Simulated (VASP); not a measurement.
# TiTe2 in VASP: settings compared, part 2 of 2

VASP 6.6.1. The steps go on from the part before.

**3. Relaxation of cell and atoms, PBE**

This run uses another cell than the first one.

File INCAR:

```
PREC = Accurate
ENCUT = 600
EDIFF = 1E-6
ISMEAR = -1
SIGMA = 0.02
LREAL = False
LASPH = True
NELM = 100
ALGO = Normal
ISIF = 3
LWAVE = False
LCHARG = False
LDIPOL = True
IDIPOL = 3
DIPOL = 0.5 0.5 0.500
GGA = PE
IBRION = 2
NSW = 80
EDIFFG = -0.005
```

File KPOINTS:

```
Automatic mesh
0
Gamma
  6 6 1
```

File POSCAR:

```
TiTe2
1.0
    4.4512342400      0.0000000000      0.0000000000
   -2.2256171200      3.8548819300      0.0000000000
    0.0000000000      0.0000000000     18.0000000000
Ti Te
1 2
Direct
    0.0000000000      0.0000000000      0.5000000000
    0.3333333333      0.6666666667      0.6004836524
    0.6666666667      0.3333333333      0.3995163476
```

Potentials or basis: VASP PAW PBE potentials, release 64 (Ti_sv, Te).

Command:

```console
$ cat potpaw_PBE.64/Ti_sv/POTCAR potpaw_PBE.64/Te/POTCAR > POTCAR
$ mpirun -np 1 vasp_std > vasp.out
```

OUTCAR:

```text
PREC = Accurate
   ENCUT = 600
   EDIFF = 1E-6
   ISMEAR = -1
   LREAL = False
   LASPH = True
   NELM = 100
   ISIF = 3
   GGA = PE
   IBRION = 2
   NSW = 80
   EDIFFG = -0.005

 ion  position               nearest neighbor table
   1  0.000  0.000  0.500-   2 3.14   3 3.14   2 3.14   3 3.14   3 3.14   2 3.14
   2  0.333  0.667  0.600-   1 3.14   1 3.14   1 3.14
   3  0.667  0.333  0.400-   1 3.14   1 3.14   1 3.14

  LATTYP: Found a hexagonal cell.
 ALAT       =     4.4512342400
 C/A-ratio  =     4.0438222366

  Lattice vectors:

 A1 = (   4.4512342400,   0.0000000000,   0.0000000000)
 A2 = (  -2.2256171200,   3.8548819300,   0.0000000000)
 A3 = (   0.0000000000,   0.0000000000,  18.0000000000)

Analysis of symmetry for initial positions (statically):
=====================================================================
 Subroutine PRICEL returns:
 Original cell was already a primitive cell.

 Routine SETGRP: Setting up the symmetry group for a
 hexagonal supercell.

 Subroutine GETGRP returns: Found 12 space group operations
 (whereof 12 operations were pure point group operations)
 out of a pool of 24 trial point group operations.
[... 155 lines left out ...]
  -------------------------------------------------------------------------------------
  Total       -8.2929111     -8.2929111     -5.9212847      0.0000000      0.0000000     -0.0000000
  in kB      -43.0183308    -43.0183308    -30.7158465      0.0000000      0.0000000     -0.0000000
  external PRESSURE =     -38.9175027 kB  Pullay stress =       0.0000000 kB
[... 252 lines left out ...]
 number of electron      23.9999999 magnetization

 dipolmoment           0.000000      0.000000      0.000000 electrons x Angstroem

 Free energy of the ion-electron system (eV)
  ---------------------------------------------------
  ext. energy  EPLUGINS =         0.00000000
  ---------------------------------------------------
  free energy    TOTEN  =       -16.17198362 eV

  energy without entropy =      -16.16951546  energy(sigma->0) =      -16.17074954

 E-fermi :  -0.6189     XC(G=0):  -4.3697

 val. band max:       -0.6321635044   @ k =   0.5000   0.0000   0.0000
 cond. band min:      -0.5149683324   @ k =   0.3333   0.0000   0.0000
 fundamental gap:      0.1171951721
 Fermi energy:        -0.6188950801

 k-point     1 :       0.0000    0.0000    0.0000
  band No.  band energies     occupation
      1     -58.0899      2.00000
      2     -34.3277      2.00000
      3     -34.3277      2.00000
      4     -34.3165      2.00000
      5     -12.4626      2.00000
      6     -11.6145      2.00000
[... 112 lines left out ...]
      5     -10.6900      2.00000
      6     -10.6900      2.00000
[... 8 lines left out ...]
     15       0.6601      0.00000
     16       1.8611      0.00000

------------------------ aborting loop because EDIFF is reached ----------------------------------------

 vacuum level on the upper side and lower side of the slab       (xc-potential included)        -0.165        -0.165

  FORCE on cell =-STRESS in cart. coord.  units (eV):
  Direction    XX          YY          ZZ          XY          YZ          ZX
  --------------------------------------------------------------------------------------
  -------------------------------------------------------------------------------------
  Total        0.0133090      0.0133090     -0.0139042      0.0000000     -0.0000000      0.0000000
  in kB        0.0994246      0.0994246     -0.1038708      0.0000000     -0.0000000      0.0000000
  external PRESSURE =       0.0316595 kB  Pullay stress =       0.0000000 kB
[... 18 lines left out ...]
  FREE ENERGIE OF THE ION-ELECTRON SYSTEM (eV)
  ---------------------------------------------------
  free  energy   TOTEN  =       -16.1719836206 eV

  energy  without entropy=      -16.1695154577  energy(sigma->0) =      -16.17074954

 reached required accuracy - stopping structural energy minimisation

 vacuum level on the upper side and lower side of the slab         4.213         4.213
```

CONTCAR:

```text
TiTe2
   1.00000000000000
     3.7815639058601827    0.0000000000000000   -0.0000000000000000
    -1.8907819529300913    3.2749304084891691    0.0000000000000000
     0.0000000000000000    0.0000000000000001   17.3176616396356202
  Ti              Te
     1     2
Direct
     0.0000000000000000    0.0000000000000000    0.5000000000000000
     0.3333333332999970    0.6666666667000030    0.5995481447653571
     0.6666666667000030    0.3333333332999970    0.4004518552346430

  0.00000000E+00  0.00000000E+00  0.00000000E+00
  0.00000000E+00  0.00000000E+00  0.00000000E+00
  0.00000000E+00  0.00000000E+00  0.00000000E+00
```

Wall time 4.7 min (1 thread of Intel Xeon 6975P-C (Granite Rapids), shared host); peak memory 0.49 GiB.

Results:

- Free energy: -16.1720 eV
- Relaxed cell: a = 3.782 Å, b = 3.782 Å, c = 17.318 Å, α = 90.00°, β = 90.00°, γ = 120.00°
- Space group after relaxing (to 0.1 Å): P-3m1 (No. 164)
- Energy gained by relaxing: 581.0 meV/atom
- Ionic steps: 8
- Band gap on the k mesh: zero (bands 12 and 13 overlap by 0.49 eV)

Step by step:
```
step  energy change (eV)  largest force (eV/Å)  pressure (GPa)  volume (Å³)
   1              0.0000                1.6311           -3.89       308.86
   2             -1.5806                1.1477            1.41       209.89
   3             -1.6323                0.5438           -0.03       221.02
   4             -1.7128                0.3035            0.00       217.71
   5             -1.7428                0.0326            0.06       214.15
   6             -1.7428                0.0214            0.07       214.01
   7             -1.7428                0.0326           -0.07       215.08
   8             -1.7429                0.0018            0.00       214.47
```

Final structure:
```yaml
crystal:
  lattice:
    - [3.78156, 0.00000, 0.00000]
    - [-1.89078, 3.27493, 0.00000]
    - [0.00000, 0.00000, 17.31766]
  atoms:
    - { symbol: Ti, position: [0.00000, 0.00000, 0.50000] }
    - { symbol: Te, position: [0.33333, 0.66667, 0.59955] }
    - { symbol: Te, position: [0.66667, 0.33333, 0.40045] }
```

Levels at points of the mesh, in eV from the Fermi level:
| k point | band 8 | band 9 | band 10 | band 11 | band 12 | band 13 | band 14 | band 15 | band 16 |
| --- | --- | --- | --- | --- | --- | --- | --- | --- | --- |
| (0.00, 0.00, 0.00) | -1.44 | -1.44 | -1.23 | 0.47 | 0.47 | 0.61 | 1.17 | 1.17 | 3.43 |
| (0.50, 0.00, 0.00) | -3.81 | -2.15 | -1.68 | -1.63 | -0.60 | -0.01 | 1.22 | 1.53 | 3.05 |

Caveat: the volume moved by over 15 % at a fixed basis, so the end points are rough; the relaxation moved the vacuum too, so the length across it says nothing of the material; spin-orbit coupling is left out, which moves the levels of the heavy elements.

**4. Single point, LDA**

This run uses another cell than the first one.

File INCAR:

```
SYSTEM = TiTe2
PREC = Accurate
ENCUT = 520
EDIFF = 1E-7
ISMEAR = -1
SIGMA = 0.02
LREAL = .False.
LASPH = .True.
NELM = 100
ALGO = Normal
ISIF = 2
LWAVE = .False.
LCHARG = .True.
LDIPOL = .True.
IDIPOL = 3
DIPOL = 0.5 0.5 0.290
LELF = .True.
LVHAR = .True.
LVACPOTAV = .True.
NBANDS = 19
```

File KPOINTS:

```
Automatic mesh
0
Gamma
  12 12 1
  0 0 0
```

File POSCAR:

```
TiTe2
1.0
    3.6256126394      0.0000000000      0.0000000000
   -1.8128063197      3.1398726500      0.0000000000
    0.0000000000      0.0000000000     31.0348229728
Ti Te
1 2
Direct
    0.0000000000      0.0000000000      0.2899968209
    0.3333333333      0.6666666667      0.3459631300
    0.6666666667      0.3333333333      0.2340305119
```

Potentials or basis: VASP PAW LDA potentials, release 64 (Ti_sv, Te).

Command:

```console
$ cat potpaw_LDA.64/Ti_sv/POTCAR potpaw_LDA.64/Te/POTCAR > POTCAR
$ mpirun -np 1 vasp_std > vasp.out
```

OUTCAR:

```text
SYSTEM = TiTe2
   PREC = Accurate
   ENCUT = 520
   EDIFF = 1E-7
   ISMEAR = -1
   LREAL = .False.
   LASPH = .True.
   NELM = 100
   ISIF = 2

 ion  position               nearest neighbor table
   1  0.000  0.000  0.290-   3 2.72   3 2.72   3 2.72   2 2.72   2 2.72   2 2.72
   2  0.333  0.667  0.346-   1 2.72   1 2.72   1 2.72
   3  0.667  0.333  0.234-   1 2.72   1 2.72   1 2.72

  LATTYP: Found a hexagonal cell.
 ALAT       =     3.6256126394
 C/A-ratio  =     8.5598838209

  Lattice vectors:

 A1 = (   3.6256126394,   0.0000000000,   0.0000000000)
 A2 = (  -1.8128063197,   3.1398726500,   0.0000000000)
 A3 = (   0.0000000000,   0.0000000000,  31.0348229728)

Analysis of symmetry for initial positions (statically):
=====================================================================
 Subroutine PRICEL returns:
 Original cell was already a primitive cell.

 Routine SETGRP: Setting up the symmetry group for a
 hexagonal supercell.

 Subroutine GETGRP returns: Found 12 space group operations
 (whereof  6 operations were pure point group operations)
 out of a pool of 24 trial point group operations.

The static configuration has the point symmetry C_3v.
 The point group associated with its full space group is D_3d.

Analysis of symmetry for dynamics (positions and initial velocities):
=====================================================================
 Subroutine PRICEL returns:
 Original cell was already a primitive cell.

 Routine SETGRP: Setting up the symmetry group for a
 hexagonal supercell.

 Subroutine GETGRP returns: Found 12 space group operations
 (whereof  6 operations were pure point group operations)
 out of a pool of 24 trial point group operations.

The dynamic configuration has the point symmetry C_3v.
 The point group associated with its full space group is D_3d.

 Subroutine INISYM returns: Found 12 space group operations
 (whereof  6 operations are pure point group operations),
 and found     1 'primitive' translations

----------------------------------------------------------------------------------------

                                     Primitive cell

  volume of cell :     353.2992

  direct lattice vectors                    reciprocal lattice vectors
     3.625612639  0.000000000  0.000000000     0.275815455  0.159242127  0.000000000
    -1.812806320  3.139872650  0.000000000     0.000000000  0.318484254  0.000000000
     0.000000000  0.000000000 31.034822973     0.000000000  0.000000000  0.032221869

  length of vectors
     3.625612639  3.625612639 31.034822973     0.318484254  0.318484254  0.032221869

  position of ions in fractional coordinates (direct lattice)
     0.000000000  0.000000000  0.289996821
     0.333333333  0.666666667  0.345963130
     0.666666667  0.333333333  0.234030512

  ion indices of the primitive-cell ions
   primitive index   ion index
                 1           1
                 2           2
                 3           3

----------------------------------------------------------------------------------------

 KPOINTS: Automatic mesh

[... 25 lines left out ...]
  0.083333 -0.000000  0.000000      6.000000
  0.166667 -0.000000  0.000000      6.000000
  0.250000 -0.000000  0.000000      6.000000
  0.333333 -0.000000  0.000000      6.000000
  0.416667  0.000000  0.000000      6.000000
[... 11 lines left out ...]
  0.333333  0.250000  0.000000     12.000000
  0.333333  0.333333  0.000000      2.000000
   k-points           NKPTS =     19   k-points in BZ     NKDIM =     19   number of bands    NBANDS=     19
   number of dos      NEDOS =    301   number of ions     NIONS =      3
   total plane-waves  NPLWV = 188160
   dimension x,y,z NGX =    28 NGY =   28 NGZ =  240
   dimension x,y,z NGXF=    56 NGYF=   56 NGZF=  480
   ions per type =               1   2
   NGX,Y,Z   is equivalent  to a cutoff of  12.84, 12.84, 12.86 a.u.
   NGXF,Y,Z  is equivalent  to a cutoff of  25.68, 25.68, 25.71 a.u.
 SYSTEM =  TiTe2
   PREC   = accura    normal or accurate (medium, high low for compatibility)
   ISTART =      0    job   : 0-new  1-cont  2-samecut
   ICHARG =      2    charge: 1-file 2-atom 10-const
   ISPIN  =      1    spin polarized calculation?
   LNONCOLLINEAR =      F non collinear calculations
   LSORBIT =      F    spin-orbit coupling
   LASPH  =      T    aspherical Exc in radial PAW
   ENCUT  =  520.0 eV  38.22 Ry    6.18 a.u.   6.74  6.74 57.70*2*pi/ulx,y,z
   NELM   =    100;   NELMIN=  2; NELMDL= -5     # of ELM steps
   EDIFF  = 0.1E-06   stopping-criterion for ELM
   LREAL  =      F    real-space projection
   EDIFFG = 0.1E-05   stopping-criterion for IOM
   NSW    =      0    number of steps for IOM
   IBRION =     -1    ionic relax: 0-MD 1-quasi-New 2-CG
   NFREE  =      0    steps in history (QN), initial steepest desc. (CG)
   ISIF   =      2    stress and relaxation
   ISYM   =      2    0-nonsym 1-usesym 2-fastsym
   POTIM  = 0.5000    time-step for ionic-motion
   TEBEG  =    0.0;   TEEND  =   0.0 temperature during run
   PSTRESS=    0.0 pullay stress
   NELECT =      24.0000    total number of electrons
   NUPDOWN=      -1.0000    fix difference up-down
   EMIN   =  10.00;   EMAX   =-10.00  energy-range for DOS
   EFERMI =   0.00;   METHOD = LEGACY
   ISMEAR =    -1;   SIGMA  =   0.02  broadening in eV -4-tet -1-fermi 0-gaus
   EFERMI_NEDOS =   21; number of points for ismear=-14 and -15
   IALGO  =     38    algorithm
   IMIX   =      4    mixing-type and parameters
     AMIX     =   0.40;   BMIX     =  1.00
     AMIX_MAG =   1.60;   BMIX_MAG =  1.00
  volume/ion in A,a.u.               =     117.77       794.73
  Fermi-wavevector in a.u.,A,eV,Ry     =   0.667981  1.262302  6.070907  0.446199
  Thomas-Fermi vector in A             =   1.742754
   LORBIT       =      0    0 simple, 1 ext, 2 COOP (PROOUT), +10 PAW based schemes
   GGA     = CA    functional components
   LHFCALC =     F    Hartree Fock is set to
   AEXX    =    0.0000 exact exchange contribution
   IVDW    =     0    specifies the selected vdW correction
   LEPSILON=     F    determine dielectric tensor
   LRPA    =     F    only Hartree local field effects (RPA)
 non-spin polarized calculation
  energy-cutoff  :      520.00
  volume of cell :      353.30
 maximum number of plane-waves:      9559
 NGX is ok and might be reduce to    28
   NGX = 13   NGY = 13   NGZ =115

 dipolmoment           0.000000      0.000000     -0.000000 electrons x Angstroem

 number of electron      24.0000000 magnetization

 dipolmoment           0.000000      0.000000      0.000000 electrons x Angstroem

 Free energy of the ion-electron system (eV)
  ---------------------------------------------------
  ext. energy  EPLUGINS =         0.00000000
  ---------------------------------------------------
  free energy    TOTEN  =       -18.08288827 eV

  energy without entropy =      -18.08169266  energy(sigma->0) =      -18.08229046

 E-fermi :  -2.4182     XC(G=0):  -2.6036

 val. band max:       -2.4597955811   @ k =   0.1667  -0.0000   0.0000
 cond. band min:      -2.3350714072   @ k =   0.0833  -0.0000   0.0000
 fundamental gap:      0.1247241739
 Fermi energy:        -2.4181906276

 k-point     1 :       0.0000    0.0000    0.0000
  band No.  band energies     occupation
      1     -58.9359      2.00000
      2     -35.5840      2.00000
      3     -35.5748      2.00000
      4     -35.5748      2.00000
      5     -14.7950      2.00000
      6     -13.9278      2.00000
[... 395 lines left out ...]
      6     -12.6331      2.00000
[... 11 lines left out ...]
     18       2.7038      0.00000
     19       3.9668      0.00000

------------------------ aborting loop because EDIFF is reached ----------------------------------------

 vacuum level on the upper side and lower side of the slab       (xc-potential included)        -0.104        -0.102

  FORCE on cell =-STRESS in cart. coord.  units (eV):
  Direction    XX          YY          ZZ          XY          YZ          ZX
  --------------------------------------------------------------------------------------
  -------------------------------------------------------------------------------------
  Total        0.0571550      0.0571550      0.1132129      0.0000000      0.0000000     -0.0000000
  in kB        0.2591924      0.2591924      0.5134095      0.0000000      0.0000000     -0.0000000
  external PRESSURE =       0.3439315 kB  Pullay stress =       0.0000000 kB

 VOLUME and BASIS-vectors are now :
 -----------------------------------------------------------------------------
  energy-cutoff  :      520.00
  volume of cell :      353.30
      direct lattice vectors                 reciprocal lattice vectors
     3.625612639  0.000000000  0.000000000     0.275815455  0.159242127  0.000000000
    -1.812806320  3.139872650  0.000000000     0.000000000  0.318484254  0.000000000
     0.000000000  0.000000000 31.034822973     0.000000000  0.000000000  0.032221869

 POSITION                                       TOTAL-FORCE (eV/Angst)
 -----------------------------------------------------------------------------------
      0.00000      0.00000      9.00000        -0.000000      0.000000      0.000000
     -0.00000      2.09325     10.73690         0.000000     -0.000000      0.035171
      1.81281      1.04662      7.26310        -0.000000      0.000000     -0.035171
 -----------------------------------------------------------------------------------
    total drift:                               -0.000000     -0.000000      0.000020

  FREE ENERGIE OF THE ION-ELECTRON SYSTEM (eV)
  ---------------------------------------------------
  free  energy   TOTEN  =       -18.0828882656 eV

  energy  without entropy=      -18.0816926608  energy(sigma->0) =      -18.08229046

 vacuum level on the upper side and lower side of the slab         2.642         2.642
```

It took 2.2 min on 1 thread of Intel Xeon 6975P-C (Granite Rapids), shared host; peak memory 0.41 GiB.

What came out:

| Property | Result |
| --- | --- |
| Free energy | -18.0829 eV |
| Largest force | 0.035 eV/Å |
| Band gap on the k mesh | zero (bands 12 and 13 overlap by 0.73 eV) |
| Work function of the upper face | 5.06 eV |
| Work function of the lower face | 5.06 eV |

Forces on the atoms (eV/Å):
```
Ti   0.000  0.000  0.000
Te   0.000  0.000  0.035
Te   0.000  0.000 -0.035
```

Levels at points of the mesh, in eV from the Fermi level:
| k point | band 9 | band 10 | band 11 | band 12 | band 13 | band 14 | band 15 | band 16 |
| --- | --- | --- | --- | --- | --- | --- | --- | --- |
| (0.00, 0.00, 0.00) | -1.34 | -1.34 | 0.43 | 0.53 | 0.53 | 1.56 | 1.56 | 3.83 |
| (0.50, 0.00, 0.00) | -2.41 | -1.78 | -1.71 | -0.44 | -0.20 | 1.44 | 1.77 | 3.25 |

Caveat: spin-orbit coupling is left out, which moves the levels of the heavy elements.

**5. Summary**

| task | level | potentials or basis | cell | k mesh | cutoff (eV) | gap on the mesh (eV) | largest force (eV/Å) |
| --- | --- | --- | --- | --- | --- | --- | --- |
| single point | PBE | VASP PAW PBE potentials, release 64 (Ti_sv, Te) | a = 3.784, b = 3.784, c = 31.035 Å, angles 90.0, 90.0, 120.0°, 3 atoms, atomic positions A | 6 × 6 × 1 | 520 | none | 0.01 |
| relaxation of cell and atoms | PBE | VASP PAW PBE potentials, release 64 (Ti_sv, Te) | relaxed from a = 4.451, b = 4.451, c = 18.000 Å, angles 90.0, 90.0, 120.0°, 3 atoms, atomic positions B | 6 × 6 × 1 | 600 | none | - |
| single point | LDA | VASP PAW LDA potentials, release 64 (Ti_sv, Te) | a = 3.626, b = 3.626, c = 31.035 Å, angles 90.0, 90.0, 120.0°, 3 atoms, atomic positions C | 12 × 12 × 1 | 520 | none | 0.04 |

Alike in all rows: no spin polarisation; smearing fermi-dirac 0.02 eV.

Caveats: spin-orbit coupling is left out, which moves the levels of the heavy elements; the volume moved by over 15 % at a fixed basis, so the end points are rough (at least some runs); the relaxation moved the vacuum too, so the length across it says nothing of the material (at least some runs).

Absolute energies hang on the potentials; compare differences alone.

The gap in the log of VASP goes by the Fermi energy; the results here count the filled bands.

Checking the settings:

There is a fault in the input of one of the VASP runs behind these results (TiTe2, PBE, 6×6×1 mesh). ISIF = 3 relaxes the whole cell, including the vector across the vacuum. That length has no physical value to relax to, so the relaxed volume means nothing, and if the vacuum shrinks the periodic images begin to interact. Only the in-plane vectors should relax.

The run was repeated with this line in the INCAR, all else as before:

```
LATTICE_CONSTRAINTS = .TRUE. .TRUE. .FALSE.
```

|  | first run | second run |
| --- | --- | --- |
| length of the vector across the vacuum (Å) | 17.318 | 18.000 |
| relaxed length of the first cell vector (Å) | 3.782 | 3.782 |
| relaxed length of the second cell vector (Å) | 3.782 | 3.782 |

The first run's third vector and volume are artefacts of the relaxation. The in-plane vectors agree to 0.002 Å, so those stand.

Both runs used VASP 6.6.1, the later one in a build with local bug fixes that don't change this comparison. The second took 11 min on one core of an Intel Xeon Platinum 8375C, on a shared host.
